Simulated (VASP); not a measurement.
BiB: G0W0 quasiparticle levels with PBE

The system is BiB.

```
CELL_PARAMETERS angstrom
0.00000 2.74487 2.74487
2.74487 0.00000 2.74487
2.74487 2.74487 0.00000
ATOMIC_POSITIONS crystal
B 0.00000 0.00000 0.00000
Bi 0.25000 0.25000 0.25000
```

- Program: VASP 6.6.1
- Task: G0W0 quasiparticle levels
- Functional: PBE
- Potentials or basis: VASP PAW PBE potentials, release 64 (B_GW, Bi_d_GW)
- Cutoff: 500 eV
- k mesh: 4 × 4 × 4
- Occupations: gaussian, width 0.01 eV
- Spin: no spin polarisation
- Dipole correction: no
- GW scheme: G0W0
- GW iterations: 1
- Cutoff of the response function: 200
- Frequency points: 48
- Empty bands: 306
- Further INCAR settings: ALGO = EVGW0; EDIFF = 1e-08; NBANDS = 316

```json
{"Band gap on the k mesh, mean-field level": "0.28 eV, direct", "Quasiparticle gap": "1.13 eV", "Least direct quasiparticle gap": "1.13 eV"}
```

Mean-field levels at points of the mesh, in eV from the valence-band top:
| k point | band 7 | band 8 | band 9 | band 10 | band 11 | band 12 | band 13 | band 14 |
| --- | --- | --- | --- | --- | --- | --- | --- | --- |
| (0.00, 0.00, 0.00) | -14.15 | 0.00 | 0.00 | 0.00 | 0.28 | 2.78 | 2.78 | 2.78 |
| (0.50, 0.00, 0.00) | -12.09 | -7.70 | -1.61 | -1.61 | 0.40 | 4.15 | 4.15 | 6.02 |
| (0.50, 0.50, 0.00) | -11.17 | -7.83 | -3.47 | -3.47 | 0.87 | 0.96 | 8.38 | 8.65 |

It took 14 min on 1 thread of Intel Xeon 8259CL, with other jobs on the host, peak memory 0.66 GiB.

Caveat: the k points lie up to 0.50 Å⁻¹ apart; screening cutoff and mesh are small and nothing is extrapolated, so the quasiparticle values aren't converged; spin-orbit coupling is left out, which moves the levels of the heavy elements. A k mesh can miss the band edges.

A second look at the settings:

There is a warning in the output of the VASP run above:

```
Automatic setting of frequency mesh for GW failed. Frequency mesh
properly not suitable for determining QP energies. Consider
increasing number of kpoints.
```

The frequency grid, with NOMEGA = 48 and OMEGAMAX left to VASP, is too coarse for a Kohn–Sham gap of 0.28 eV. The warning speaks of k-points, but it appears when OMEGAMAX/NOMEGA is more than about half the Kohn–Sham gap, and a denser frequency grid ends it on the same k mesh.

The run was repeated with these lines in the INCAR, all else as before:

```
NOMEGA = 240
OMEGAMAX = 30
```

The warning no longer appears. A third run, with NOMEGA = 368, tests whether that is enough.

|  | first run | second run | third run |
| --- | --- | --- | --- |
| quasiparticle gap (eV) | 1.13 | 0.67 | 0.68 |

The coarse grid made the gap 0.46 eV wider than the second run's. Refining further moves it by only 0.01 eV, so about 0.68 eV is the value to keep from these settings. The k mesh, the bands and the response cutoff are unchanged, so this says nothing about their convergence.

All runs used VASP 6.6.1, the later ones in a build with local bug fixes that don't change this comparison. The second took 17 min on one core of an Intel Xeon Platinum 8375C, on a shared host.

The run was launched with:

```sh
cat potpaw_PBE.64/B_GW/POTCAR potpaw_PBE.64/Bi_d_GW/POTCAR > POTCAR
cp INCAR.step1 INCAR
mpirun -np 1 vasp_std > vasp.out
cp INCAR.step2 INCAR
mpirun -np 1 vasp_std > vasp.out
cp INCAR.step3 INCAR
mpirun -np 1 vasp_std > vasp.out
```
